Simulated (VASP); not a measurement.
# Ru (a cell with a defect) in VASP: notebook

The runs below take Ru (a cell with a defect) through single point, with PBE.

All numbers are computed with VASP 6.6.1; they aren't measurements. Logs are shortened: lines on timing, memory, paths and dates and some standing lists are left out, and cuts for length are marked.

### 1 The cell of the first run

The cell holds a defect, 15 atoms: a = 5.483 Å, b = 5.483 Å, c = 8.709 Å, α = 90.00°, β = 90.00°, γ = 120.00°.

### 2 Single point, PBE

Contents of INCAR:

```
PREC = Accurate
ENCUT = 400
EDIFF = 1E-6
ISMEAR = -1
SIGMA = 0.5
LREAL = F
LASPH = T
NELM = 120
ALGO = Normal
ISIF = 2
LWAVE = F
LCHARG = F
GGA = PE
NBANDS = 118
GGA_COMPAT = F
```

Contents of KPOINTS:

```
regular mesh
0
Gamma
  4 4 2
```

Contents of POSCAR:

```
Ru
1.0
    5.4830553700      0.0000000600      0.0000000000
   -2.7415277300      4.7484652100      0.0000000000
    0.0000000000      0.0000000000      8.7086425000
Ru
15
Direct
    0.1676869876      0.3346451790      0.1254100165
    0.3309450175      0.1713890582      0.3780717833
    0.3309437036      0.1714021150      0.8727305088
    0.1699660603      0.8358001616      0.1254023230
    0.3309365725      0.6611633109      0.3780616784
    0.1707617137      0.8361775467      0.6254044761
    0.3309402277      0.6611647851      0.8727434844
    0.6665487113      0.3323553802      0.1254027824
    0.8411684931      0.1713743101      0.3780710943
    0.6661643624      0.3315483826      0.6254003422
    0.8411822679      0.1713879988      0.8727307385
    0.6665408719      0.8357870985      0.1254014044
    0.8343558817      0.6679901420      0.3766925787
    0.6661018903      0.8361288931      0.6254087247
    0.8343524386      0.6679741368      0.8741159142
```

Potentials or basis: VASP PAW PBE potentials, release 64 (Ru_pv).

Command:

```sh
$ cat potpaw_PBE.64/Ru_pv/POTCAR > POTCAR
$ mpirun -np 1 vasp_std > vasp.out
```

OUTCAR:

```text
PREC = Accurate
   ENCUT = 400
   EDIFF = 1E-6
   ISMEAR = -1
   LREAL = F
   LASPH = T
   NELM = 120
   ISIF = 2
   GGA = PE

 ion  position               nearest neighbor table
   1  0.168  0.335  0.125-   5 2.69   2 2.69   9 2.69   7 2.69   3 2.69  11 2.69   4 2.74   8 2.74
                            12 2.74  12 2.74   8 2.74   4 2.74
   2  0.331  0.171  0.378-  10 2.68   6 2.68   9 2.69   5 2.69   1 2.69   4 2.72   8 2.72  13 2.74
                            13 2.74   5 2.80   9 2.80
   3  0.331  0.171  0.873-   6 2.68  10 2.68  11 2.69   7 2.69   1 2.69   4 2.72   8 2.72  15 2.74
                            15 2.74   7 2.80  11 2.80
   4  0.170  0.836  0.125-  15 2.71  13 2.71   5 2.72   7 2.72   2 2.72   3 2.72   8 2.72  12 2.72
                             1 2.74   1 2.74  12 2.76   8 2.76
   5  0.331  0.661  0.378-  14 2.68   6 2.68   2 2.69   9 2.69   1 2.69  12 2.72   4 2.72  13 2.74
                            13 2.74   9 2.80   2 2.80
   6  0.171  0.836  0.625-   7 2.68   3 2.68   2 2.68   5 2.68  13 2.69  15 2.69  14 2.72  10 2.72
                            10 2.77  14 2.77
   7  0.331  0.661  0.873-  14 2.68   6 2.68   3 2.69  11 2.69   1 2.69  12 2.72   4 2.72  15 2.74
                            15 2.74  11 2.80   3 2.80
   8  0.667  0.332  0.125-  15 2.71  13 2.71   9 2.72   2 2.72  11 2.72   3 2.72  12 2.72   4 2.72
                             1 2.74   1 2.74   4 2.76  12 2.76
   9  0.841  0.171  0.378-  10 2.68  14 2.68   2 2.69   5 2.69   1 2.69  12 2.72   8 2.72  13 2.74
                            13 2.74   5 2.80   2 2.80
  10  0.666  0.332  0.625-   9 2.68  11 2.68   2 2.68   3 2.68  13 2.69  15 2.69   6 2.72  14 2.72
                            14 2.77   6 2.77
  11  0.841  0.171  0.873-  10 2.68  14 2.68   3 2.69   7 2.69   1 2.69  12 2.72   8 2.72  15 2.74
                            15 2.74   7 2.80   3 2.80
  12  0.667  0.836  0.125-  15 2.71  13 2.71   7 2.72   5 2.72   9 2.72  11 2.72   8 2.72   4 2.72
                             1 2.74   1 2.74   4 2.76   8 2.76
  13  0.834  0.668  0.377-  14 2.69   6 2.69  10 2.69   4 2.71  12 2.71   8 2.71   9 2.74   2 2.74
                             5 2.74   2 2.74   5 2.74   9 2.74
  14  0.666  0.836  0.625-   7 2.68   5 2.68  11 2.68   9 2.68  15 2.69  13 2.69   6 2.72  10 2.72
                            10 2.77   6 2.77
  15  0.834  0.668  0.874-  14 2.69   6 2.69  10 2.69   4 2.71   8 2.71  12 2.71   3 2.74   7 2.74
                            11 2.74  11 2.74   7 2.74   3 2.74

  LATTYP: Found a hexagonal cell.
 ALAT       =     5.4830553700
 C/A-ratio  =     1.5882827935

  Lattice vectors:

 A1 = (   5.4830553700,   0.0000000600,   0.0000000000)
 A2 = (  -2.7415277300,   4.7484652100,   0.0000000000)
 A3 = (   0.0000000000,   0.0000000000,   8.7086425000)

Analysis of symmetry for initial positions (statically):
=====================================================================
 Subroutine PRICEL returns:
 Original cell was already a primitive cell.

 Routine SETGRP: Setting up the symmetry group for a
 hexagonal supercell.

 Subroutine GETGRP returns: Found  1 space group operations
 (whereof  1 operations were pure point group operations)
 out of a pool of 24 trial point group operations.

The static configuration has the point symmetry C_1 .

Analysis of symmetry for dynamics (positions and initial velocities):
=====================================================================
 Subroutine PRICEL returns:
 Original cell was already a primitive cell.

 Routine SETGRP: Setting up the symmetry group for a
 hexagonal supercell.

 Subroutine GETGRP returns: Found  1 space group operations
 (whereof  1 operations were pure point group operations)
 out of a pool of 24 trial point group operations.

The dynamic configuration has the point symmetry C_1 .

 Subroutine INISYM returns: Found  1 space group operations
 (whereof  1 operations are pure point group operations),
 and found     1 'primitive' translations

----------------------------------------------------------------------------------------

                                     Primitive cell

  volume of cell :     226.7391

  direct lattice vectors                    reciprocal lattice vectors
     5.483055370  0.000000060  0.000000000     0.182380065  0.105297182  0.000000000
    -2.741527730  4.748465210  0.000000000    -0.000000002  0.210594360  0.000000000
     0.000000000  0.000000000  8.708642500     0.000000000  0.000000000  0.114828459

  length of vectors
[... 53 lines left out ...]
     0.052648590  0.052648590  0.057414230

  Shift w.r.t. Gamma in fractional coordinates (k-lattice)
     0.000000000  0.000000000  0.000000000

 Subroutine IBZKPT returns following result:
 ===========================================

 Found     20 irreducible k-points:

 Following reciprocal coordinates:
            Coordinates               Weight
  0.000000  0.000000  0.000000      1.000000
  0.250000  0.000000  0.000000      2.000000
  0.000000  0.250000  0.000000      2.000000
 -0.250000  0.250000  0.000000      2.000000
  0.500000  0.000000  0.000000      1.000000
  0.000000  0.500000  0.000000      1.000000
[... 12 lines left out ...]
 -0.250000  0.500000  0.500000      2.000000
  0.500000  0.250000  0.500000      2.000000
   k-points           NKPTS =     20   k-points in BZ     NKDIM =     20   number of bands    NBANDS=    118
   number of dos      NEDOS =    301   number of ions     NIONS =     15
   total plane-waves  NPLWV =  77760
   dimension x,y,z NGX =    36 NGY =   36 NGZ =   60
   dimension x,y,z NGXF=    72 NGYF=   72 NGZF=  120
   ions per type =              15
   NGX,Y,Z   is equivalent  to a cutoff of  10.92, 10.92, 11.45 a.u.
   NGXF,Y,Z  is equivalent  to a cutoff of  21.83, 21.83, 22.91 a.u.
 SYSTEM =  unknown system
   PREC   = accura    normal or accurate (medium, high low for compatibility)
   ISTART =      0    job   : 0-new  1-cont  2-samecut
   ICHARG =      2    charge: 1-file 2-atom 10-const
   ISPIN  =      1    spin polarized calculation?
   LNONCOLLINEAR =      F non collinear calculations
   LSORBIT =      F    spin-orbit coupling
   LASPH  =      T    aspherical Exc in radial PAW
   ENCUT  =  400.0 eV  29.40 Ry    5.42 a.u.   8.94  8.94 14.20*2*pi/ulx,y,z
   NELM   =    120;   NELMIN=  2; NELMDL= -5     # of ELM steps
   EDIFF  = 0.1E-05   stopping-criterion for ELM
   LREAL  =      F    real-space projection
   EDIFFG = 0.1E-04   stopping-criterion for IOM
   NSW    =      0    number of steps for IOM
   IBRION =     -1    ionic relax: 0-MD 1-quasi-New 2-CG
   NFREE  =      0    steps in history (QN), initial steepest desc. (CG)
   ISIF   =      2    stress and relaxation
   ISYM   =      2    0-nonsym 1-usesym 2-fastsym
   POTIM  = 0.5000    time-step for ionic-motion
   TEBEG  =    0.0;   TEEND  =   0.0 temperature during run
   PSTRESS=    0.0 pullay stress
   NELECT =     210.0000    total number of electrons
   NUPDOWN=      -1.0000    fix difference up-down
   EMIN   =  10.00;   EMAX   =-10.00  energy-range for DOS
   EFERMI =   0.00;   METHOD = LEGACY
   ISMEAR =    -1;   SIGMA  =   0.50  broadening in eV -4-tet -1-fermi 0-gaus
   EFERMI_NEDOS =   21; number of points for ismear=-14 and -15
   IALGO  =     38    algorithm
   IMIX   =      4    mixing-type and parameters
     AMIX     =   0.40;   BMIX     =  1.00
     AMIX_MAG =   1.60;   BMIX_MAG =  1.00
  volume/ion in A,a.u.               =      15.12       102.01
  Fermi-wavevector in a.u.,A,eV,Ry     =   1.595778  3.015583 34.647337  2.546507
  Thomas-Fermi vector in A             =   2.693644
   LORBIT       =      0    0 simple, 1 ext, 2 COOP (PROOUT), +10 PAW based schemes
   GGA     = PE    functional components
   LHFCALC =     F    Hartree Fock is set to
   AEXX    =    0.0000 exact exchange contribution
   IVDW    =     0    specifies the selected vdW correction
   LEPSILON=     F    determine dielectric tensor
   LRPA    =     F    only Hartree local field effects (RPA)
 non-spin polarized calculation
  energy-cutoff  :      400.00
  volume of cell :      226.74
 maximum number of plane-waves:      4145
   NGX = 17   NGY = 17   NGZ = 29

 number of electron     209.9999974 magnetization

 Free energy of the ion-electron system (eV)
  ---------------------------------------------------
  ext. energy  EPLUGINS =         0.00000000
  ---------------------------------------------------
  free energy    TOTEN  =      -142.09773828 eV

  energy without entropy =     -128.40384995  energy(sigma->0) =     -135.25079411

 E-fermi :  11.0684     XC(G=0): -13.3715

 val. band max:       11.0531521004   @ k =  -0.2500   0.2500   0.5000
 cond. band min:      11.0700488546   @ k =   0.5000   0.2500   0.0000
 fundamental gap:      0.0168967542
 Fermi energy:        11.0683849511

 k-point     1 :       0.0000    0.0000    0.0000
  band No.  band energies     occupation
      1     -32.3405      2.00000
      2     -32.2897      2.00000
      3     -32.2755      2.00000
      4     -32.2752      2.00000
      5     -32.2589      2.00000
      6     -32.2588      2.00000
[... 2389 lines left out ...]
    116      11.8756      0.33196
    117      11.9799      0.27814
 [bands above 117 left out]

------------------------ aborting loop because EDIFF is reached ----------------------------------------

  FORCE on cell =-STRESS in cart. coord.  units (eV):
  Direction    XX          YY          ZZ          XY          YZ          ZX
  --------------------------------------------------------------------------------------
  -------------------------------------------------------------------------------------
  Total       -7.9466139     -7.9481883    -11.4124791     -0.0021623      0.0228486      0.0001390
  in kB      -56.1521436    -56.1632683    -80.6425442     -0.0152794      0.1614521      0.0009825
  external PRESSURE =     -64.3193187 kB  Pullay stress =       0.0000000 kB

 VOLUME and BASIS-vectors are now :
 -----------------------------------------------------------------------------
  energy-cutoff  :      400.00
  volume of cell :      226.74
      direct lattice vectors                 reciprocal lattice vectors
     5.483055370  0.000000060  0.000000000     0.182380065  0.105297182  0.000000000
    -2.741527730  4.748465210  0.000000000    -0.000000002  0.210594360  0.000000000
     0.000000000  0.000000000  8.708642500     0.000000000  0.000000000  0.114828459

 POSITION                                       TOTAL-FORCE (eV/Angst)
 -----------------------------------------------------------------------------------
      0.00200      1.58905      1.09215         0.002034     -0.001091     -0.000750
      1.34472      0.81384      3.29249         0.002004     -0.001395     -0.005342
      1.34468      0.81390      7.60030         0.001608     -0.001215      0.005178
     -1.35944      3.96877      1.09208        -0.017027     -0.010991     -0.000195
      0.00195      3.13951      3.29240        -0.000351      0.003625     -0.003599
     -1.35611      3.97056      5.44642        -0.014313     -0.008671     -0.000698
      0.00196      3.13952      7.60041        -0.000130      0.001946      0.003545
      2.74356      1.57818      1.09209         0.000938      0.021390      0.000206
      4.14235      0.81376      3.29249        -0.002670      0.000215     -0.002918
      2.74367      1.57435      5.44639         0.000152      0.020806      0.000106
      4.14238      0.81383      7.60030        -0.002677      0.000440      0.003313
      1.36335      3.96871      1.09208         0.019274     -0.012416      0.000373
      2.74351      3.17193      3.28048        -0.001215     -0.000949      0.014112
      1.36000      3.97033      5.44646         0.013854     -0.011598     -0.000262
      2.74353      3.17185      7.61236        -0.001482     -0.000095     -0.013069
 -----------------------------------------------------------------------------------
    total drift:                                0.000355      0.000513      0.000088

  FREE ENERGIE OF THE ION-ELECTRON SYSTEM (eV)
  ---------------------------------------------------
  free  energy   TOTEN  =      -142.0977382805 eV

  energy  without entropy=     -128.4038499491  energy(sigma->0) =     -135.25079411
```

It took 15 min on 1 thread of Intel Xeon 6975P-C (Granite Rapids), shared host; peak memory 0.41 GiB.

What came out:

```yaml
Free_energy: -142.0977 eV
Pressure: -6.4 GPa
Largest_force: 0.023 eV/Å
Band_gap_on_the_k_mesh: zero (bands 105 and 106 overlap by 1.10 eV)
```

Forces in eV/Å, atoms in the order of the input:
```
Ru   0.002 -0.001 -0.001
Ru   0.002 -0.001 -0.005
Ru   0.002 -0.001  0.005
Ru  -0.017 -0.011  0.000
Ru   0.000  0.004 -0.004
Ru  -0.014 -0.009 -0.001
Ru   0.000  0.002  0.004
Ru   0.001  0.021  0.000
Ru  -0.003  0.000 -0.003
Ru   0.000  0.021  0.000
Ru  -0.003  0.000  0.003
Ru   0.019 -0.012  0.000
Ru  -0.001 -0.001  0.014
Ru   0.014 -0.012  0.000
Ru  -0.001  0.000 -0.013
```

Caveat: the k points lie up to 0.36 Å⁻¹ apart, too coarse for converged energies and pressures of a metal; so wide a smearing shifts energies and pressures.

### 3 Single point, PBE

Contents of INCAR:

```
SYSTEM = Ru
PREC = Accurate
ENCUT = 400
EDIFF = 1E-6
ISMEAR = -1
SIGMA = 0.5
LREAL = .FALSE.
LASPH = .TRUE.
NELM = 120
ALGO = Normal
ISIF = 2
LWAVE = .FALSE.
LCHARG = .FALSE.
GGA = PE
NBANDS = 118
GGA_COMPAT = .FALSE.
```

Contents of KPOINTS:

```
regular mesh
0
G
  4 4 2
  0 0 0
```

Contents of POSCAR:

```
Ru
1.0
    5.4830553696      0.0000000560      0.0000000000
   -2.7415277333      4.7484652124      0.0000000000
    0.0000000000      0.0000000000      8.7086425000
Ru
15
Direct
    0.1676869099      0.3346450980      0.1254100001
    0.3309449254      0.1713889723      0.3780717594
    0.3309436840      0.1714020410      0.8727304565
    0.1699661030      0.8358002275      0.1254023594
    0.3309365594      0.6611632976      0.3780616818
    0.1707616696      0.8361775707      0.6254045131
    0.3309401660      0.6611647501      0.8727435219
    0.6665487762      0.3323553423      0.1254027981
    0.8411684902      0.1713742679      0.3780711088
    0.6661644391      0.3315484760      0.6254003844
    0.8411822641      0.1713879451      0.8727306854
    0.6665407970      0.8357870599      0.1254014498
    0.8343558004      0.6679900798      0.3766925599
    0.6661018840      0.8361288949      0.6254087223
    0.8343524057      0.6679741619      0.8741158753
```

Potentials or basis: VASP PAW PBE potentials, release 64 (Ru_pv).

Command:

```sh
$ cat potpaw_PBE.64/Ru_pv/POTCAR > POTCAR
$ mpirun -np 1 vasp_std > vasp.out
```

Run time: 47 min. Hardware: 1 thread of Intel Xeon 8259CL, shared host; peak memory 0.41 GiB.

The run converged. Its results:

| Quantity | Value |
| --- | --- |
| Free energy | -142.0977 eV |
| Pressure | -6.4 GPa |
| Largest force | 0.023 eV/Å |
| Band gap on the k mesh | zero (bands 105 and 106 overlap by 1.10 eV) |

Forces on the atoms (eV/Å):
```
Ru   0.002 -0.001 -0.001
Ru   0.002 -0.001 -0.005
Ru   0.002 -0.001  0.005
Ru  -0.017 -0.011  0.000
Ru   0.000  0.004 -0.004
Ru  -0.014 -0.009 -0.001
Ru   0.000  0.002  0.004
Ru   0.001  0.021  0.000
Ru  -0.003  0.000 -0.003
Ru   0.000  0.021  0.000
Ru  -0.003  0.000  0.003
Ru   0.019 -0.012  0.000
Ru  -0.001 -0.001  0.014
Ru   0.014 -0.012  0.000
Ru  -0.001  0.000 -0.013
```

Stress tensor (GPa, compression positive):
```
-5.61  0.00  0.00
 0.00 -5.61  0.02
 0.00  0.02 -8.06
```

Levels at points of the mesh, in eV from the Fermi level:
```csv
k point,band 102,band 103,band 104,band 105,band 106,band 107,band 108,band 109,band 110,band 111
"(0.00, 0.00, 0.00)",0.50,0.60,0.60,0.62,0.62,0.73,0.73,0.97,0.97,1.40
"(0.50, 0.00, 0.00)",-0.93,-0.63,-0.55,-0.45,-0.26,-0.21,-0.20,0.08,0.17,0.33
"(0.00, 0.50, 0.00)",-0.93,-0.63,-0.55,-0.45,-0.26,-0.21,-0.20,0.08,0.17,0.33
"(0.50, 0.50, 0.00)",-0.93,-0.63,-0.55,-0.45,-0.26,-0.21,-0.20,0.08,0.17,0.33
"(0.00, 0.00, 0.50)",0.70,0.81,0.81,0.83,0.83,0.88,0.93,1.01,1.01,1.06
"(0.50, 0.00, 0.50)",-0.62,-0.60,-0.46,-0.25,-0.20,-0.20,-0.13,0.03,0.04,0.06
"(0.00, 0.50, 0.50)",-0.62,-0.60,-0.46,-0.25,-0.20,-0.20,-0.13,0.03,0.04,0.06
"(0.50, 0.50, 0.50)",-0.62,-0.60,-0.46,-0.25,-0.20,-0.20,-0.13,0.03,0.04,0.06
```

Caveat: the k points lie up to 0.36 Å⁻¹ apart, too coarse for converged energies and pressures of a metal; so wide a smearing shifts energies and pressures.

### 4 Single point, PBE

Contents of INCAR:

```
  PREC = Accurate
  ENCUT = 400
  EDIFF = 1E-6
  ISMEAR = -1
  SIGMA = 0.5
  LREAL = False
  LASPH = True
  NELM = 120
  ALGO = Normal
  ISIF = 2
  LWAVE = False
  LCHARG = False
  GGA = PE
  NBANDS = 118
  GGA_COMPAT = False
```

Contents of KPOINTS:

```
regular mesh
0
Gamma
  4 4 2
```

Contents of POSCAR:

```
Ru
1.0
    5.4830553700      0.0000000600      0.0000000000
   -2.7415277300      4.7484652100      0.0000000000
    0.0000000000      0.0000000000      8.7086425000
Ru
15
Direct
    0.1692393466      0.3348568940      0.1251485820
    0.3302873444      0.1602432592      0.3778018496
    0.3303012118      0.1603243832      0.8725143015
    0.1670004384      0.8337773176      0.1250943094
    0.3302203965      0.6704981677      0.3777816584
    0.1701141555      1.3352257010      0.6251292125
    0.3302556541      0.6705230240      0.8724777425
    0.6659377799      0.3348890034      0.1251563327
    0.8336936606      0.1670817378      0.3764557641
    0.6655984851      0.3354820220      0.6251330431
    0.8336973056      0.1671327626      0.8737984601
    0.6658209925      0.8314790239      0.1251322689
    0.8404887679      0.6705068548      0.3777908336
    0.6653072477      0.8306404421      0.6251210600
    0.8404580437      0.6705462526      0.8724805403
```

Command:

```sh
$ cat potpaw_PBE.64/Ru_pv/POTCAR > POTCAR
$ mpirun -np 1 vasp_std > vasp.out
```

Run time: 54 min. Hardware: 1 thread of Intel Xeon 8259CL, shared host; peak memory 0.41 GiB.

The run converged. Its results:

| Quantity | Value |
| --- | --- |
| Free energy | -142.0978 eV |
| Pressure | -6.5 GPa |
| Largest force | 0.022 eV/Å |
| Band gap on the k mesh | zero (bands 105 and 106 overlap by 1.10 eV) |

Forces in eV/Å, atoms in the order of the input:
```
Ru  -0.016 -0.011  0.000
Ru  -0.002  0.005 -0.004
Ru  -0.001  0.004  0.001
Ru   0.002  0.000  0.003
Ru   0.003 -0.002 -0.003
Ru  -0.013 -0.011  0.000
Ru   0.002 -0.003  0.003
Ru   0.017 -0.009 -0.001
Ru  -0.002 -0.002  0.012
Ru   0.012 -0.010  0.000
Ru  -0.001 -0.002 -0.012
Ru   0.003  0.022  0.000
Ru  -0.005 -0.001 -0.003
Ru   0.004  0.020  0.001
Ru  -0.004 -0.001  0.002
```

Stress tensor (GPa, compression positive):
```
-5.66  0.01  0.00
 0.01 -5.66  0.00
 0.00  0.00 -8.05
```

Levels at points of the mesh, in eV from the Fermi level:
```tsv
k point	band 104	band 105	band 106	band 107	band 108	band 109
(0.00, 0.00, 0.00)	0.60	0.62	0.62	0.73	0.74	0.97
(0.50, 0.00, 0.00)	-0.55	-0.45	-0.26	-0.21	-0.20	0.08
(0.00, 0.50, 0.00)	-0.55	-0.45	-0.26	-0.21	-0.20	0.08
(0.50, 0.50, 0.00)	-0.55	-0.45	-0.26	-0.21	-0.20	0.08
(0.00, 0.00, 0.50)	0.81	0.83	0.83	0.88	0.93	1.01
(0.50, 0.00, 0.50)	-0.46	-0.25	-0.20	-0.20	-0.13	0.03
(0.00, 0.50, 0.50)	-0.46	-0.25	-0.20	-0.20	-0.13	0.03
(0.50, 0.50, 0.50)	-0.46	-0.25	-0.20	-0.20	-0.13	0.03
```

Caveat: the k points lie up to 0.36 Å⁻¹ apart, too coarse for converged energies and pressures of a metal; so wide a smearing shifts energies and pressures.

The «fundamental gap» in VASP's log is the distance between the sampled levels on either side of the Fermi energy, which even a metal has on a finite mesh.

Follow-up:

There is a warning in the output of the VASP runs behind these results:

```
Your highest band is occupied at some k-points! Unless you are
performing a calculation for an insulator or semiconductor, without
unoccupied bands, you have included TOO FEW BANDS!! Please increase
the parameter NBANDS in file INCAR to ensure that the highest band
is unoccupied at all k-points. It is always recommended to include
a few unoccupied bands to accelerate the convergence of
molecular-dynamics runs (even for insulators or semiconductors),
since the presence of unoccupied bands improves wavefunction
prediction and helps to suppress 'band-crossings'.
```

With so few bands the highest one wasn't always empty. A run without an empty band can't tell whether further states should be occupied, and if they should, its results are off.

Each run in the table below was done again with the change shown and all else as before. The warning no longer appears. Rows with the same label are different runs.

| run | change | quantity | first run | second run |
| --- | --- | --- | --- | --- |
| Ru, PBE, 4×4×2 mesh | NBANDS 118 → 166 | energy per atom, σ → 0 (eV) | -9.0167 | -8.9927 |
| Ru, PBE, 4×4×2 mesh | NBANDS 118 → 166 | energy per atom, σ → 0 (eV) | -9.0167 | -8.9927 |

As far as this setting goes, the second runs' values are the better ones. The other settings and the input cells are as before, and weren't tested. What the text above works out from the first values needs another look.

All runs used VASP 6.6.1, the later ones in a build with local bug fixes that don't change this comparison. The second runs took 9.5 min to 22 min each on one core of an Intel Xeon, on a shared host.
